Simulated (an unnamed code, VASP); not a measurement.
## Cross-check of ZrSe2 between VASP and the unnamed code

Aim: how closely do two programs agree when they are given the same cell, functional and k mesh? The cell is taken from a series of runs on this material, whose earlier steps may have relaxed, scaled, displaced or heated it; both programs get it as it stands.

Program: the unnamed code. Level of theory: plane waves, with VASP 6.6.1 beside it; LDA. Results are calculated unless marked as measured.

## Step 1: Set-up

The cell holds 3 atoms: 1 Zr and 2 Se. Cell: a = 3.613 Å, b = 3.586 Å, c = 30.460 Å, α = 90.0°, β = 90.0°, γ = 120.2°. Vacuum lies along c.

## Step 2: VASP: zone-centre phonons, LDA, pair 1

Second derivatives magnify differences that forces hide, and they need a tight electronic threshold.

Lines of VASP's logs that name or quote its potential files are left out.

File INCAR:

```
SYSTEM = ZrSe2
PREC = Accurate
ENCUT = 500
EDIFF = 1E-08
NELM = 120
ISMEAR = 0
SIGMA = 0.01
LREAL = .FALSE.
ALGO = Normal
GGA = CA
NBANDS = 18
LASPH = .TRUE.
LORBIT = 11
LWAVE = .FALSE.
LCHARG = .FALSE.
ISIF = 2
LDIPOL = .TRUE.
IDIPOL = 3
DIPOL = 0.5 0.5 0.328
LVHAR = .TRUE.
IBRION = 8
GGA_COMPAT = .FALSE.
EFERMI = MIDGAP
NELMDL = -8
KPAR = 2
```

File POSCAR:

```
ZrSe2
1.0
    3.6130792839      0.0000000000      0.0000000000
   -1.8065396420      3.0977282613      0.0000000000
    0.0000000000      0.0000000000     30.4600000000
Zr Se
1 2
Direct
    0.3324787146      0.6649574293      0.3282994091
    0.6670939760      0.3341879520      0.3833804827
    0.6670939760      0.3341879520      0.2732183355
```

File KPOINTS:

```
Automatic mesh
0
Gamma
9 9 1
0 0 0
```

Potentials, in the order of the species: Zr_sv and Se (LDA family, release 64).

Launch:

```sh
> mpirun -np 2 vasp_std
```

Numbers of over 12 decimals in the logs are rounded to 6 here.

What it wrote:

```text
[banner, memory and clock lines left out]
running    2 mpi-ranks, on    1 nodes
 distrk:  each k-point on    1 cores,    2 groups
 distr:  one band on    1 cores,    1 groups

 POSCAR found type information on POSCAR ZrSe
 POSCAR found :  2 types and       3 ions
 LDA part: xc-table for (Slater(with rela. corr.)+CA(PZ))
 , standard interpolation
 POSCAR, INCAR and KPOINTS ok, starting setup
 FFT: planning ... GRIDC
 FFT: planning ... GRID_SOFT
 FFT: planning ... GRID
 WAVECAR not read
 entering main loop
       N       E                     dE             d eps       ncg     rms          rms(c)
DAV:   1     0.151702356980E+03    0.15170E+03   -0.98937E+03  1196   0.933E+02
DAV:   2    -0.348232910085E+01   -0.15518E+03   -0.15191E+03  1246   0.211E+02
DAV:   3    -0.220121880437E+02   -0.18530E+02   -0.18440E+02  1702   0.637E+01
DAV:   4    -0.225347939770E+02   -0.52261E+00   -0.52131E+00  1280   0.982E+00
DAV:   5    -0.225519466311E+02   -0.17153E-01   -0.17123E-01  1426   0.158E+00
DAV:   6    -0.225521939898E+02   -0.24736E-03   -0.24723E-03  1234   0.217E-01
DAV:   7    -0.225522033940E+02   -0.94043E-05   -0.94037E-05  1416   0.314E-02
DAV:   8    -0.225522035296E+02   -0.13558E-06   -0.13544E-06  1228   0.453E-03    0.145E+01
DAV:   9    -0.211828827354E+02    0.13693E+01   -0.53943E+00  1050   0.125E+01    0.615E+00
DAV:  10    -0.210729009332E+02    0.10998E+00   -0.81194E-01  1084   0.471E+00    0.243E+00
DAV:  11    -0.210509376474E+02    0.21963E-01   -0.14652E-01  1164   0.201E+00    0.461E-01
DAV:  12    -0.210489490322E+02    0.19886E-02   -0.10358E-02  1240   0.709E-01    0.194E-01
DAV:  13    -0.210486628470E+02    0.28619E-03   -0.22714E-03  1166   0.319E-01    0.671E-02
DAV:  14    -0.210487281902E+02   -0.65343E-04   -0.22464E-04  1102   0.101E-01    0.416E-02
[...]
DAV:  22    -0.210496951798E+02   -0.46834E-05   -0.11380E-07  1112   0.138E-03    0.590E-04
DAV:  23    -0.210497006461E+02   -0.54663E-05   -0.18796E-07   964   0.117E-03    0.392E-04
DAV:  24    -0.210497035644E+02   -0.29183E-05   -0.10521E-07  1074   0.104E-03    0.457E-04
DAV:  25    -0.210497042950E+02   -0.73058E-06   -0.14039E-08  1008   0.516E-04    0.138E-04
DAV:  26    -0.210497047907E+02   -0.49573E-06   -0.29016E-09   912   0.271E-04    0.114E-04
DAV:  27    -0.210497049245E+02   -0.13385E-06    0.10236E-10   938   0.102E-04    0.329E-05
DAV:  28    -0.210497049728E+02   -0.48217E-07    0.83401E-10   768   0.695E-05    0.190E-05
DAV:  29    -0.210497049792E+02   -0.64665E-08    0.10592E-09   576   0.261E-05
   1 F= -.21049705E+02 E0= -.21049705E+02  d E =0.000000E+00
 Linear response reoptimize wavefunctions to high precision
DAV:   1    -0.210497049841E+02   -0.49060E-08    0.10570E-09   746   0.179E-05
DAV:   2    -0.210497049841E+02    0.32742E-10    0.10831E-09   570   0.551E-06
DAV:   3    -0.210497049841E+02    0.45475E-10    0.10679E-09   540   0.272E-06
 Linear response DOF=           6
 Linear response progress:
  Degree of freedom:   1/  6
       N       E                     dE             d eps       ncg     rms          rms(c)
RMM:   1    -0.690986163912E+00   -0.69099E+00    0.28961E+00  1669   0.137E+01
RMM:   2    -0.640251530535E+00    0.50735E-01   -0.18242E-01  2340   0.258E+00    0.209E-01
RMM:   3    -0.642222263787E+00   -0.19707E-02   -0.36155E-02  2621   0.749E-01    0.865E-02
RMM:   4    -0.644372543912E+00   -0.21503E-02   -0.66791E-03  3383   0.265E-01    0.500E-02
RMM:   5    -0.644729555938E+00   -0.35701E-03   -0.69468E-04  3292   0.918E-02    0.147E-02
RMM:   6    -0.644680804321E+00    0.48752E-04   -0.10791E-04  3407   0.394E-02    0.206E-03
RMM:   7    -0.644650472289E+00    0.30332E-04   -0.52956E-05  3431   0.184E-02    0.147E-03
RMM:   8    -0.644646306049E+00    0.41662E-05   -0.55586E-05  3590   0.105E-02    0.364E-04
RMM:   9    -0.644653319083E+00   -0.70130E-05   -0.34000E-05  3538   0.638E-03    0.250E-04
RMM:  10    -0.644653510270E+00   -0.19119E-06   -0.31234E-05  3696   0.435E-03    0.164E-04
RMM:  11    -0.644653848415E+00   -0.33814E-06   -0.25304E-05  3766   0.320E-03    0.923E-05
RMM:  12    -0.644654638828E+00   -0.79041E-06   -0.22291E-05  3811   0.243E-03    0.127E-04
RMM:  13    -0.644652693961E+00    0.19449E-05   -0.19380E-05  3488   0.202E-03    0.206E-04
[...]
RMM:   6    -0.643623375813E+00    0.38112E-04   -0.11286E-04  2082   0.397E-02    0.251E-03
RMM:   7    -0.643604293311E+00    0.19083E-04   -0.24528E-05  2109   0.179E-02    0.191E-03
RMM:   8    -0.643586668554E+00    0.17625E-04   -0.12020E-05  2165   0.103E-02    0.628E-04
RMM:   9    -0.643595159628E+00   -0.84911E-05   -0.62161E-06  2119   0.590E-03    0.167E-04
RMM:  10    -0.643594179688E+00    0.97994E-06   -0.32760E-06  2168   0.375E-03    0.225E-04
RMM:  11    -0.643594824688E+00   -0.64500E-06   -0.30759E-06  2202   0.264E-03    0.151E-04
RMM:  12    -0.643595808834E+00   -0.98415E-06   -0.26216E-06  2212   0.197E-03    0.953E-05
RMM:  13    -0.643597302573E+00   -0.14937E-05   -0.10921E-06  2179   0.157E-03    0.412E-05
RMM:  14    -0.643597101678E+00    0.20089E-06   -0.89828E-07  2094   0.121E-03    0.318E-05
RMM:  15    -0.643597240425E+00   -0.13875E-06   -0.39727E-07  2317   0.979E-04    0.371E-05
RMM:  16    -0.643596964633E+00    0.27579E-06   -0.31035E-07  2131   0.823E-04    0.621E-05
[...]
RMM:  14    -0.787139393814E+00    0.35010E-05   -0.20179E-06  1926   0.189E-03    0.989E-05
[...]
RMM:  21    -0.787122974112E+00    0.10880E-06   -0.14654E-06  1870   0.528E-04    0.347E-05
RMM:  22    -0.787123118421E+00   -0.14431E-06   -0.16653E-06  1921   0.467E-04    0.527E-05
RMM:  23    -0.787123037154E+00    0.81268E-07   -0.16695E-06  1886   0.413E-04    0.613E-05
RMM:  24    -0.787123351909E+00   -0.31476E-06   -0.14926E-06  1813   0.377E-04    0.834E-05
RMM:  25    -0.787123711701E+00   -0.35979E-06   -0.14151E-06  1973   0.342E-04    0.107E-04
RMM:  26    -0.787123541891E+00    0.16981E-06   -0.10856E-06  1725   0.298E-04    0.109E-04
RMM:  27    -0.787123342699E+00    0.19919E-06   -0.11046E-06  1754   0.271E-04    0.108E-04
RMM:  28    -0.787123277568E+00    0.65132E-07   -0.97798E-07  1852   0.238E-04    0.111E-04
 first order change of Fermi-energy   0.36744E+00
 force on displaced ion       1 direction 3 :   0.000  -0.001 -40.864
 Linear response progress:
  Degree of freedom:   4/  6
       N       E                     dE             d eps       ncg     rms          rms(c)
RMM:   1    -0.842453436535E-01   -0.84245E-01   -0.21661E-02  3762   0.130E+00
RMM:   2    -0.779592084115E-01    0.62861E-02   -0.70503E-03  2857   0.391E-01    0.944E-02
RMM:   3    -0.782667793922E-01   -0.30757E-03   -0.80856E-04  3115   0.129E-01    0.524E-02
RMM:   4    -0.786581846423E-01   -0.39141E-03   -0.27938E-04  3059   0.766E-02    0.970E-03
RMM:   5    -0.786593228322E-01   -0.11382E-05   -0.79604E-05  3487   0.312E-02    0.529E-03
RMM:   6    -0.786618060095E-01   -0.24832E-05   -0.15901E-05  3554   0.129E-02    0.266E-03
RMM:   7    -0.786677317720E-01   -0.59258E-05   -0.20373E-06  3587   0.584E-03    0.167E-03
RMM:   8    -0.786698071633E-01   -0.20754E-05    0.68085E-07  3628   0.290E-03    0.366E-04
RMM:   9    -0.786702152416E-01   -0.40808E-06    0.40074E-06  3730   0.139E-03    0.307E-04
RMM:  10    -0.786704091859E-01   -0.19394E-06   -0.46265E-07  3753   0.718E-04    0.852E-05
RMM:  11    -0.786704587654E-01   -0.49579E-07    0.15146E-06  3844   0.379E-04    0.509E-05
RMM:  12    -0.786704378590E-01    0.20906E-07   -0.21806E-08  3876   0.200E-04    0.146E-05
RMM:  13    -0.786704322595E-01    0.55995E-08    0.46670E-07  3853   0.109E-04    0.270E-06
RMM:  14    -0.786704268131E-01    0.54464E-08   -0.60489E-09  3896   0.602E-05    0.444E-06
 first order change of Fermi-energy  -0.70188E-04
 force on displaced ion       2 direction 1 :  -2.744   0.030  -0.004
 Linear response progress:
  Degree of freedom:   5/  6
       N       E                     dE             d eps       ncg     rms          rms(c)
RMM:   1    -0.838645802740E-01   -0.83865E-01   -0.21491E-02  2284   0.130E+00
RMM:   2    -0.777239151519E-01    0.61407E-02   -0.72470E-03  1747   0.388E-01    0.942E-02
RMM:   3    -0.780257612217E-01   -0.30185E-03   -0.86452E-04  1905   0.131E-01    0.523E-02
RMM:   4    -0.784181559879E-01   -0.39239E-03   -0.28434E-04  1855   0.759E-02    0.981E-03
RMM:   5    -0.784202072472E-01   -0.20513E-05   -0.83366E-05  2123   0.313E-02    0.544E-03
RMM:   6    -0.784218337618E-01   -0.16265E-05   -0.13729E-05  2165   0.132E-02    0.265E-03
RMM:   7    -0.784274666240E-01   -0.56329E-05   -0.16495E-06  2184   0.593E-03    0.166E-03
RMM:   8    -0.784296403459E-01   -0.21737E-05   -0.93395E-08  2176   0.291E-03    0.546E-04
RMM:   9    -0.784301092875E-01   -0.46894E-06    0.32952E-06  2259   0.140E-03    0.293E-04
RMM:  10    -0.784302751102E-01   -0.16582E-06   -0.52451E-07  2239   0.709E-04    0.542E-05
RMM:  11    -0.784303375985E-01   -0.62488E-07    0.19375E-06  2330   0.356E-04    0.397E-05
RMM:  12    -0.784303833524E-01   -0.45754E-07   -0.21638E-07  2279   0.185E-04    0.227E-05
RMM:  13    -0.784303288396E-01    0.54513E-07    0.62002E-07  2318   0.985E-05    0.431E-06
RMM:  14    -0.784303339148E-01   -0.50752E-08   -0.22240E-07  2350   0.526E-05    0.703E-06
RMM:  15    -0.784303431960E-01   -0.92811E-08    0.17020E-07  2253   0.282E-05    0.510E-06
RMM:  16    -0.784303406149E-01    0.25810E-08   -0.38505E-08  2246   0.157E-05    0.124E-06
 first order change of Fermi-energy  -0.25494E+00
 force on displaced ion       2 direction 2 :   0.000  -2.549  -0.066
 Linear response progress:
  Degree of freedom:   6/  6
       N       E                     dE             d eps       ncg     rms          rms(c)
RMM:   1    -0.153294016767E+00   -0.15329E+00   -0.13411E-01  2325   0.170E+00
RMM:   2    -0.117550842967E+00    0.35743E-01   -0.19669E-02  1751   0.624E-01    0.247E-01
RMM:   3    -0.114900758059E+00    0.26501E-02   -0.98582E-03  1646   0.319E-01    0.187E-01
RMM:   4    -0.113634104384E+00    0.12667E-02   -0.97996E-04  1659   0.133E-01    0.925E-02
RMM:   5    -0.113806134831E+00   -0.17203E-03   -0.26853E-04  1838   0.669E-02    0.163E-02
RMM:   6    -0.113888730167E+00   -0.82595E-04   -0.63302E-05  2016   0.287E-02    0.800E-03
RMM:   7    -0.113942551305E+00   -0.53821E-04   -0.15298E-05  2074   0.145E-02    0.447E-03
RMM:   8    -0.114000254003E+00   -0.57703E-04   -0.50036E-06  1946   0.902E-03    0.169E-03
RMM:   9    -0.114026191375E+00   -0.25937E-04   -0.31732E-06  2120   0.430E-03    0.104E-03
RMM:  10    -0.114073396282E+00   -0.47205E-04   -0.24444E-06  1969   0.381E-03    0.599E-04
RMM:  11    -0.114090804900E+00   -0.17409E-04   -0.38691E-06  2083   0.219E-03    0.291E-04
RMM:  12    -0.114096293996E+00   -0.54891E-05    0.35499E-07  2020   0.143E-03    0.281E-04
RMM:  13    -0.114097372873E+00   -0.10789E-05   -0.10927E-06  2025   0.852E-04    0.149E-04
RMM:  14    -0.114097184016E+00    0.18886E-06   -0.51106E-07  2109   0.547E-04    0.718E-05
RMM:  15    -0.114096248903E+00    0.93511E-06   -0.45491E-08  2106   0.328E-04    0.434E-05
RMM:  16    -0.114095085138E+00    0.11638E-05   -0.24274E-07  2161   0.168E-04    0.214E-05
RMM:  17    -0.114094379606E+00    0.70553E-06    0.75200E-08  2007   0.129E-04    0.208E-05
RMM:  18    -0.114093971442E+00    0.40816E-06    0.11861E-07  2154   0.649E-05    0.930E-06
RMM:  19    -0.114093751302E+00    0.22014E-06    0.69574E-08  2004   0.433E-05    0.271E-06
RMM:  20    -0.114093723580E+00    0.27723E-07   -0.61503E-09  2064   0.221E-05    0.198E-06
RMM:  21    -0.114093723480E+00    0.99764E-10   -0.33611E-08  2069   0.111E-05    0.169E-06
 first order change of Fermi-energy   0.88323E-01
 force on displaced ion       2 direction 3 :   0.000  -0.025  -4.109
 Linear response finished
```

Hardware: 2 MPI ranks of Intel Xeon 6975P-C (Granite Rapids), shared host.

From OUTCAR (step 2):

```text
ion  position               nearest neighbor table
   1  0.332  0.665  0.328-   2 2.67   3 2.67   2 2.67   3 2.67   2 2.67   3 2.67
   2  0.667  0.334  0.383-   1 2.67   1 2.67   1 2.67
   3  0.667  0.334  0.273-   1 2.67   1 2.67   1 2.67

  LATTYP: Found a base centered orthorhombic cell.
 ALAT       =     3.6130792839
 B/A-ratio  =     1.7147302995
 C/A-ratio  =     8.4304820367

 Subroutine GETGRP returns: Found  4 space group operations
 (whereof  2 operations were pure point group operations)

The static configuration has the point symmetry C_1h.
 The point group associated with its full space group is C_2v.

 Found     25 irreducible k-points:

   k-points           NKPTS =     25   k-points in BZ     NKDIM =     25   number of bands    NBANDS=     18

   dimension x,y,z NGX =    28 NGY =   28 NGZ =  224
   dimension x,y,z NGXF=    56 NGYF=   56 NGZF=  448

   ENCUT  =  500.0 eV  36.75 Ry    6.06 a.u.   6.59  6.54 55.54*2*pi/ulx,y,z

   NELECT =      24.0000    total number of electrons

 k-points in reciprocal lattice and weights: Automatic mesh
   0.00000000  0.00000000  0.00000000       0.012
   0.11111111  0.00000000  0.00000000       0.049
   0.22222222  0.00000000  0.00000000       0.049
   0.33333333 -0.00000000  0.00000000       0.049
   0.44444444  0.00000000  0.00000000       0.049
   0.00000000  0.11111111  0.00000000       0.025
   0.11111111  0.11111111  0.00000000       0.049
   0.22222222  0.11111111  0.00000000       0.049
   0.33333333  0.11111111  0.00000000       0.049
[...]
0.00000000  0.44444444  0.00000000       0.025
   0.11111111  0.44444444  0.00000000       0.025

 dipolmoment           0.000000      0.000000      0.000001 electrons x Angstroem

 average (electrostatic) potential at core
       1 -87.2732       2 -67.2710       3 -67.2710

  Total        0.3137772      0.6405757      0.1376199     -0.0000000      0.0000000      0.0000000
  in kB        1.4746240      3.0104423      0.6467570     -0.0000000      0.0000000      0.0000000
  external PRESSURE =       1.7106078 kB  Pullay stress =       0.0000000 kB

  energy-cutoff  :      500.00
  volume of cell :      340.92
      direct lattice vectors                 reciprocal lattice vectors
     3.613079284  0.000000000  0.000000000     0.276772227  0.161408606  0.000000000
    -1.806539642  3.097728261  0.000000000     0.000000000  0.322817212  0.000000000
     0.000000000  0.000000000 30.460000000     0.000000000  0.000000000  0.032829941

 POSITION                                       TOTAL-FORCE (eV/Angst)
 -----------------------------------------------------------------------------------
     -0.00000      2.05986     10.00000         0.000000     -0.000699     -0.000000
      1.80654      1.03522     11.67777        -0.000000      0.000349      0.044006
      1.80654      1.03522      8.32223        -0.000000      0.000349     -0.044006
 -----------------------------------------------------------------------------------
    total drift:                                0.000001     -0.000022      0.000022

 Eigenvectors and eigenvalues of the dynamical matrix
 ----------------------------------------------------

   1 f  =   10.780657 THz    67.736863 2PiTHz  359.603996 cm-1    44.585193 meV
             X         Y         Z           dx          dy          dz
     -0.000000  2.059857 10.000000     0.000000    0.000000   -0.975721
      1.806540  1.035223 11.677770    -0.000000    0.001127    0.154864
      1.806540  1.035223  8.322230     0.000000   -0.001127    0.154864

   2 f  =    6.559433 THz    41.214133 2PiTHz  218.799132 cm-1    27.127623 meV
             X         Y         Z           dx          dy          dz
     -0.000000  2.059857 10.000000     0.000000   -0.014865    0.000000
      1.806540  1.035223 11.677770    -0.000000    0.008158    0.706982
      1.806540  1.035223  8.322230    -0.000000    0.008158   -0.706982

   3 f  =    5.855850 THz    36.793389 2PiTHz  195.330122 cm-1    24.217838 meV
             X         Y         Z           dx          dy          dz
     -0.000000  2.059857 10.000000    -0.796435    0.000000    0.000000
      1.806540  1.035223 11.677770     0.427604   -0.000000    0.000000
      1.806540  1.035223  8.322230     0.427604   -0.000000   -0.000000

   4 f  =    5.697800 THz    35.800336 2PiTHz  190.058166 cm-1    23.564199 meV
             X         Y         Z           dx          dy          dz
     -0.000000  2.059857 10.000000    -0.000000   -0.795776   -0.000000
      1.806540  1.035223 11.677770     0.000000    0.428011   -0.013305
      1.806540  1.035223  8.322230     0.000000    0.428011    0.013305

   5 f  =    2.108775 THz    13.249823 2PiTHz   70.341158 cm-1     8.721188 meV
             X         Y         Z           dx          dy          dz
     -0.000000  2.059857 10.000000     0.000000   -0.000000    0.000000
      1.806540  1.035223 11.677770    -0.707107    0.000000    0.000000
      1.806540  1.035223  8.322230     0.707107   -0.000000    0.000000

   6 f  =    1.969309 THz    12.373535 2PiTHz   65.689086 cm-1     8.144405 meV
             X         Y         Z           dx          dy          dz
     -0.000000  2.059857 10.000000    -0.000000   -0.000000   -0.002493
      1.806540  1.035223 11.677770    -0.000000   -0.707099   -0.002706
      1.806540  1.035223  8.322230     0.000000    0.707099   -0.002706

   7 f/i=    0.002504 THz     0.015734 2PiTHz    0.083531 cm-1     0.010357 meV
             X         Y         Z           dx          dy          dz
     -0.000000  2.059857 10.000000    -0.000000    0.605409   -0.000000
      1.806540  1.035223 11.677770    -0.000000    0.562797   -0.000130
      1.806540  1.035223  8.322230    -0.000000    0.562797    0.000130

   8 f/i=    0.002788 THz     0.017520 2PiTHz    0.093010 cm-1     0.011532 meV
             X         Y         Z           dx          dy          dz
     -0.000000  2.059857 10.000000     0.604724    0.000000    0.000000
      1.806540  1.035223 11.677770     0.563165    0.000000   -0.000000
      1.806540  1.035223  8.322230     0.563165    0.000000    0.000000

   9 f/i=    4.932496 THz    30.991789 2PiTHz  164.530369 cm-1    20.399157 meV
             X         Y         Z           dx          dy          dz
     -0.000000  2.059857 10.000000    -0.000000   -0.000000   -0.219002
      1.806540  1.035223 11.677770    -0.000000    0.003026   -0.689935
      1.806540  1.035223  8.322230     0.000000   -0.003026   -0.689935

 ELASTIC MODULI CONTR FROM IONIC RELAXATION (kBar)
 Direction    XX          YY          ZZ          XY          YZ          ZX
 --------------------------------------------------------------------------------
 XX         -61.4034    -10.0777   -116.6208      0.0000     -0.0000     -0.0000
 YY         -10.0777    -64.8740   -115.1375      0.0000     -0.0000     -0.0000
 ZZ        -116.6208   -115.1375   -367.2613      0.0000     -0.0000     -0.0000
 XY           0.0000      0.0000      0.0000    -23.3145      0.0000      0.0000
 YZ          -0.0000     -0.0000     -0.0000      0.0000    -35.4655      0.0000
 ZX          -0.0000     -0.0000     -0.0000      0.0000      0.0000    -28.2821
 --------------------------------------------------------------------------------

 vacuum level on the upper side and lower side of the slab         2.265         2.265
```

The gap is read on the k-mesh alone, so it is an upper bound where the band edges lie off the mesh. Energies printed during the response cycles are not total energies of the cell.

## A fault in the set-up: the dipole correction in a response run

The input of VASP's phonon run in step 2 combines linear response (IBRION = 8) with the dipole correction (LDIPOL). VASP doesn't warn of that, but in this version the combination can spoil the modes that move atoms along the normal. The modes show it: a free slab can be moved in any direction at no cost, so three of them must be zero, yet only two lie within 10 cm⁻¹ of zero.

The rerun leaves the dipole correction out. Changes to INCAR:

```diff
-LDIPOL = .TRUE.
-IDIPOL = 3
-DIPOL = 0.5 0.5 0.328
-LVHAR = .TRUE.
-KPAR = 2
+KPAR = 4
```

KPAR shares the k points among the ranks. The runs side by side:

| run | LDIPOL |
| --- | --- |
| first run | on |
| rerun | off |
| finite displacements | on |

The modes in cm⁻¹, with imaginary ones negative and each column sorted, so that a row need not be the same vibration throughout:

| no. | first run | rerun | finite displacements |
| --- | --- | --- | --- |
| 1 | -164.5 | -0.1 | 0.0 |
| 2 | -0.1 | -0.1 | 0.0 |
| 3 | -0.1 | 0.0 | 0.0 |
| 4 | 65.7 | 65.7 | 65.6 |
| 5 | 70.3 | 70.3 | 70.2 |
| 6 | 190.1 | 190.0 | 190.1 |
| 7 | 195.3 | 195.2 | 195.2 |
| 8 | 218.8 | 218.7 | 218.7 |
| 9 | 359.6 | 262.7 | 263.3 |

Finite displacements (IBRION = 6) are an independent check, and do work with the dipole correction. Row by row, the rerun and that check differ by at most 0.7 cm⁻¹. Differences are taken before rounding. The first run was on 2 MPI ranks of Intel Xeon 6975P-C (Granite Rapids), shared host. The new runs used another build of VASP 6.6.1, on 4 MPI ranks of AMD EPYC (Zen 4) in a virtual machine, shared host.

Row by row, the first run and the rerun differ most at no. 1 (-164.5 against -0.1 cm⁻¹) and no. 9 (359.6 against 262.7 cm⁻¹). These values supersede the first ones. Other numbers and conclusions above still rest on the first settings, and may be off too.

[end of part 1 of 2]

[Lines on the potential files, build, host, timing and source positions are cut from VASP's logs without a mark.]

[Logs are printed without paths, hosts, clocks, repeated set-up lines and the standing remarks that a program may print on its own settings, such as how far it seeks lower states.]

[Hosts, paths, dates, database ids (printed as entryN), source tags and the programs' standing remarks are cut or masked in the printed files.]

[VASP runs that did not converge can be left out without a line of their own.]
